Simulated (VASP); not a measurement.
# Sb in VASP: notebook

Sb is run at these levels: PBE, HSE06, r2SCAN, PBEsol; tasks: single point, relaxation of cell and atoms.

Everything below comes from runs of VASP 6.6.1. Logs are shortened: lines on timing, memory, paths and dates and some standing lists are left out, and cuts for length are marked.

## Step 1: The cell of the first run

The cell holds a slab with vacuum, 4 atoms: a = 5.129 Å, b = 4.240 Å, c = 29.022 Å, α = 90.00°, β = 90.00°, γ = 90.00°.

## Step 2: Single point, PBE

File INCAR:

```
PREC = Accurate
ENCUT = 400
EDIFF = 1E-6
ISMEAR = -1
SIGMA = 0.02
LREAL = F
LASPH = T
NELM = 120
ALGO = Normal
ISIF = 2
LWAVE = F
LCHARG = T
LDIPOL = T
IDIPOL = 3
DIPOL = 0.5 0.5 0.327
GGA = PE
LELF = T
LVHAR = T
LVACPOTAV = T
NBANDS = 38
GGA_COMPAT = F
NELMDL = -8
```

File KPOINTS:

```
regular mesh
0
Gamma
  6 6 1
```

File POSCAR:

```
Sb
1.0
    5.1294278169      0.0000000000      0.0000000000
    0.0000000000      4.2400752000      0.0000000000
    0.0000000000      0.0000000000     29.0216962420
Sb
4
Direct
    0.0594220751      0.0000000000      0.3752152672
    0.4405779249      0.5000000000      0.3752152672
    0.5594220751      0.5000000000      0.2794673482
    0.9405779249      0.0000000000      0.2794673482
```

Potentials or basis: VASP PAW PBE potentials, release 64 (Sb_d_GW).

On the command line:

```
cat potpaw_PBE.64/Sb_d_GW/POTCAR > POTCAR
mpirun -np 1 vasp_std > vasp.out
```

OUTCAR:

```text
PREC = Accurate
   ENCUT = 400
   EDIFF = 1E-6
   ISMEAR = -1
   LREAL = F
   LASPH = T
   NELM = 120
   ISIF = 2
   GGA = PE
   NELMDL = -8

 ion  position               nearest neighbor table
   1  0.059  0.000  0.375-   4 2.84   2 2.88   2 2.88
   2  0.441  0.500  0.375-   3 2.84   1 2.88   1 2.88
   3  0.559  0.500  0.279-   2 2.84   4 2.88   4 2.88
   4  0.941  0.000  0.279-   1 2.84   3 2.88   3 2.88

  LATTYP: Found a simple orthorhombic cell.
 ALAT       =     4.2400752000
 B/A-ratio  =     1.2097492556
 C/A-ratio  =     6.8446182846

  Lattice vectors:

 A1 = (   0.0000000000,  -4.2400752000,   0.0000000000)
 A2 = (   5.1294278169,   0.0000000000,   0.0000000000)
 A3 = (   0.0000000000,   0.0000000000,  29.0216962420)

Analysis of symmetry for initial positions (statically):
=====================================================================
 Subroutine PRICEL returns:
 Original cell was already a primitive cell.

 Routine SETGRP: Setting up the symmetry group for a
 simple orthorhombic supercell.

 Subroutine GETGRP returns: Found  8 space group operations
 (whereof  2 operations were pure point group operations)
 out of a pool of  8 trial point group operations.

The static configuration has the point symmetry C_1h.
 The point group associated with its full space group is D_2h.

Analysis of symmetry for dynamics (positions and initial velocities):
=====================================================================
 Subroutine PRICEL returns:
 Original cell was already a primitive cell.

 Routine SETGRP: Setting up the symmetry group for a
 simple orthorhombic supercell.

 Subroutine GETGRP returns: Found  8 space group operations
 (whereof  2 operations were pure point group operations)
 out of a pool of  8 trial point group operations.

The dynamic configuration has the point symmetry C_1h.
 The point group associated with its full space group is D_2h.

 Subroutine INISYM returns: Found  8 space group operations
 (whereof  2 operations are pure point group operations),
 and found     1 'primitive' translations

----------------------------------------------------------------------------------------

                                     Primitive cell

  volume of cell :     631.1975

  direct lattice vectors                    reciprocal lattice vectors
     5.129427817  0.000000000  0.000000000     0.194953518  0.000000000  0.000000000
     0.000000000  4.240075200  0.000000000     0.000000000  0.235844874  0.000000000
     0.000000000  0.000000000 29.021696242     0.000000000  0.000000000  0.034456980

  length of vectors
     5.129427817  4.240075200 29.021696242     0.194953518  0.235844874  0.034456980

  position of ions in fractional coordinates (direct lattice)
     0.059422075  0.000000000  0.375215267
     0.440577925  0.500000000  0.375215267
     0.559422075  0.500000000  0.279467348
     0.940577925  0.000000000  0.279467348

  ion indices of the primitive-cell ions
   primitive index   ion index
                 1           1
                 2           2
                 3           3
                 4           4

----------------------------------------------------------------------------------------

 KPOINTS: regular mesh

Automatic generation of k-mesh.
 Grid dimensions read from file:
 generate k-points for:    6    6    1

 Generating k-lattice:

  Cartesian coordinates                     Fractional coordinates (reciprocal lattice)
     0.032492253  0.000000000  0.000000000     0.166666667  0.000000000  0.000000000
     0.000000000  0.039307479  0.000000000     0.000000000  0.166666667  0.000000000
     0.000000000  0.000000000  0.034456980     0.000000000  0.000000000  1.000000000

  Length of vectors
     0.032492253  0.039307479  0.034456980

  Shift w.r.t. Gamma in fractional coordinates (k-lattice)
     0.000000000  0.000000000  0.000000000

 Subroutine IBZKPT returns following result:
 ===========================================

 Found     16 irreducible k-points:

 Following reciprocal coordinates:
            Coordinates               Weight
  0.000000  0.000000  0.000000      1.000000
  0.166667  0.000000  0.000000      2.000000
  0.333333  0.000000  0.000000      2.000000
  0.500000  0.000000  0.000000      1.000000
  0.000000  0.166667  0.000000      2.000000
  0.166667  0.166667  0.000000      4.000000
[... 8 lines left out ...]
  0.333333  0.500000  0.000000      2.000000
  0.500000  0.500000  0.000000      1.000000
   k-points           NKPTS =     16   k-points in BZ     NKDIM =     16   number of bands    NBANDS=     38
   number of dos      NEDOS =    301   number of ions     NIONS =      4
   total plane-waves  NPLWV = 193536
   dimension x,y,z NGX =    36 NGY =   28 NGZ =  192
   dimension x,y,z NGXF=    72 NGYF=   56 NGZF=  384
   ions per type =               4
   NGX,Y,Z   is equivalent  to a cutoff of  11.67, 10.98, 11.00 a.u.
   NGXF,Y,Z  is equivalent  to a cutoff of  23.34, 21.96, 22.00 a.u.
 SYSTEM =  unknown system
   PREC   = accura    normal or accurate (medium, high low for compatibility)
   ISTART =      0    job   : 0-new  1-cont  2-samecut
   ICHARG =      2    charge: 1-file 2-atom 10-const
   ISPIN  =      1    spin polarized calculation?
   LNONCOLLINEAR =      F non collinear calculations
   LSORBIT =      F    spin-orbit coupling
   LASPH  =      T    aspherical Exc in radial PAW
   ENCUT  =  400.0 eV  29.40 Ry    5.42 a.u.   8.36  6.91 47.33*2*pi/ulx,y,z
   NELM   =    120;   NELMIN=  2; NELMDL= -8     # of ELM steps
   EDIFF  = 0.1E-05   stopping-criterion for ELM
   LREAL  =      F    real-space projection
   EDIFFG = 0.1E-04   stopping-criterion for IOM
   NSW    =      0    number of steps for IOM
   IBRION =     -1    ionic relax: 0-MD 1-quasi-New 2-CG
   NFREE  =      0    steps in history (QN), initial steepest desc. (CG)
   ISIF   =      2    stress and relaxation
   ISYM   =      2    0-nonsym 1-usesym 2-fastsym
   POTIM  = 0.5000    time-step for ionic-motion
   TEBEG  =    0.0;   TEEND  =   0.0 temperature during run
   PSTRESS=    0.0 pullay stress
   NELECT =      60.0000    total number of electrons
   NUPDOWN=      -1.0000    fix difference up-down
   EMIN   =  10.00;   EMAX   =-10.00  energy-range for DOS
   EFERMI =   0.00;   METHOD = LEGACY
   ISMEAR =    -1;   SIGMA  =   0.02  broadening in eV -4-tet -1-fermi 0-gaus
   EFERMI_NEDOS =   21; number of points for ismear=-14 and -15
   IALGO  =     38    algorithm
   IMIX   =      4    mixing-type and parameters
     AMIX     =   0.40;   BMIX     =  1.00
     AMIX_MAG =   1.60;   BMIX_MAG =  1.00
  volume/ion in A,a.u.               =     157.80      1064.88
  Fermi-wavevector in a.u.,A,eV,Ry     =   0.747143  1.411895  7.595072  0.558222
  Thomas-Fermi vector in A             =   1.843129
   LORBIT       =      0    0 simple, 1 ext, 2 COOP (PROOUT), +10 PAW based schemes
   GGA     = PE    functional components
   LHFCALC =     F    Hartree Fock is set to
   AEXX    =    0.0000 exact exchange contribution
   IVDW    =     0    specifies the selected vdW correction
   LEPSILON=     F    determine dielectric tensor
   LRPA    =     F    only Hartree local field effects (RPA)
 non-spin polarized calculation
  energy-cutoff  :      400.00
  volume of cell :      631.20
 maximum number of plane-waves:     11534
 NGX is ok and might be reduce to    36
   NGX = 17   NGY = 13   NGZ = 95

 dipolmoment           0.000000      0.000000      0.000002 electrons x Angstroem

 number of electron      59.9999965 magnetization

 dipolmoment           0.000000      0.000000     -0.000003 electrons x Angstroem

 Free energy of the ion-electron system (eV)
  ---------------------------------------------------
  ext. energy  EPLUGINS =         0.00000000
  ---------------------------------------------------
  free energy    TOTEN  =       -16.22779433 eV

  energy without entropy =      -16.22779428  energy(sigma->0) =      -16.22779430

 E-fermi :  -2.1799     XC(G=0):  -2.3747

 val. band max:       -2.4621094478   @ k =   0.3333   0.0000   0.0000
 cond. band min:      -1.9115340636   @ k =   0.0000   0.0000   0.0000
 fundamental gap:      0.5505753842
 Fermi energy:        -2.1799356786

 k-point     1 :       0.0000    0.0000    0.0000
  band No.  band energies     occupation
      1     -31.4603      2.00000
      2     -31.4576      2.00000
      3     -31.4462      2.00000
      4     -31.3884      2.00000
      5     -31.3767      2.00000
      6     -31.3459      2.00000
[... 30 lines left out ...]
     37       1.8546      0.00000
     38       1.9799      0.00000

 k-point     2 :       0.1667    0.0000    0.0000
  band No.  band energies     occupation
      1     -31.4579      2.00000
      2     -31.4553      2.00000
      3     -31.4423      2.00000
      4     -31.3908      2.00000
      5     -31.3762      2.00000
      6     -31.3544      2.00000
[... 30 lines left out ...]
     37       1.6870      0.00000
     38       1.7350      0.00000

 k-point     3 :       0.3333    0.0000    0.0000
  band No.  band energies     occupation
      1     -31.4526      2.00000
      2     -31.4509      2.00000
      3     -31.4314      2.00000
      4     -31.3999      2.00000
      5     -31.3747      2.00000
      6     -31.3661      2.00000
[... 30 lines left out ...]
     37       1.8856      0.00000
     38       2.2544      0.00000

 k-point     4 :       0.5000    0.0000    0.0000
  band No.  band energies     occupation
      1     -31.4492      2.00000
      2     -31.4492      2.00000
      3     -31.4156      2.00000
      4     -31.4156      2.00000
      5     -31.3721      2.00000
      6     -31.3721      2.00000
[... 30 lines left out ...]
     37       2.6241      0.00000
     38       2.6242      0.00000
[... 375 lines left out ...]
      4     -31.3763      2.00000
      5     -31.3534      2.00000
      6     -31.3534      2.00000
[... 30 lines left out ...]
     37       2.6355      0.00000
     38       2.6355      0.00000

 k-point    15 :       0.3333    0.5000    0.0000
  band No.  band energies     occupation
      1     -31.4411      2.00000
      2     -31.4411      2.00000
      3     -31.3844      2.00000
      4     -31.3844      2.00000
      5     -31.3473      2.00000
      6     -31.3473      2.00000
[... 30 lines left out ...]
     37       2.2323      0.00000
     38       2.2323      0.00000

 k-point    16 :       0.5000    0.5000    0.0000
  band No.  band energies     occupation
      1     -31.4420      2.00000
      2     -31.4420      2.00000
      3     -31.3874      2.00000
      4     -31.3874      2.00000
      5     -31.3450      2.00000
      6     -31.3450      2.00000
[... 30 lines left out ...]
     37       2.9606      0.00000
     38       2.9607      0.00000

------------------------ aborting loop because EDIFF is reached ----------------------------------------

 vacuum level on the upper side and lower side of the slab       (xc-potential included)        -0.111        -0.108

  FORCE on cell =-STRESS in cart. coord.  units (eV):
  Direction    XX          YY          ZZ          XY          YZ          ZX
  --------------------------------------------------------------------------------------
  -------------------------------------------------------------------------------------
  Total        0.3274362      0.7715736      0.6170456      0.0000000      0.0000000      0.0000000
  in kB        0.8311358      1.9584960      1.5662554      0.0000000      0.0000000      0.0000000
  external PRESSURE =       1.4519624 kB  Pullay stress =       0.0000000 kB

 VOLUME and BASIS-vectors are now :
 -----------------------------------------------------------------------------
  energy-cutoff  :      400.00
  volume of cell :      631.20
      direct lattice vectors                 reciprocal lattice vectors
     5.129427817  0.000000000  0.000000000     0.194953518  0.000000000  0.000000000
     0.000000000  4.240075200  0.000000000     0.000000000  0.235844874  0.000000000
     0.000000000  0.000000000 29.021696242     0.000000000  0.000000000  0.034456980

 POSITION                                       TOTAL-FORCE (eV/Angst)
 -----------------------------------------------------------------------------------
      0.30480      0.00000     10.88938        -0.200035      0.000000      0.154260
      2.25991      2.12004     10.88938         0.200035      0.000000      0.154260
      2.86952      2.12004      8.11062        -0.200035      0.000000     -0.154260
      4.82463      0.00000      8.11062         0.200035     -0.000000     -0.154260
 -----------------------------------------------------------------------------------
    total drift:                                0.000000     -0.000000     -0.001037

  FREE ENERGIE OF THE ION-ELECTRON SYSTEM (eV)
  ---------------------------------------------------
  free  energy   TOTEN  =       -16.2277943275 eV

  energy  without entropy=      -16.2277942785  energy(sigma->0) =      -16.22779430

 vacuum level on the upper side and lower side of the slab         1.756         1.756
```

It took 16 min on 1 thread of Intel Xeon Platinum 8259CL at 2.50GHz (Skylake/Cascade Lake), shared host; peak memory 0.57 GiB.

What came out:

```yaml
Free_energy: -16.2278 eV
Largest_force: 0.253 eV/Å
Ionisation_potential_of_the_upper_face: 4.22 eV
```

Forces in eV/Å, atoms in the order of the input:
```
Sb  -0.200  0.000  0.154
Sb   0.200  0.000  0.154
Sb  -0.200  0.000 -0.154
Sb   0.200  0.000 -0.154
```

Caveat: spin-orbit coupling is left out, which moves the levels of the heavy elements.

(Part 1 of 2 ends here.)
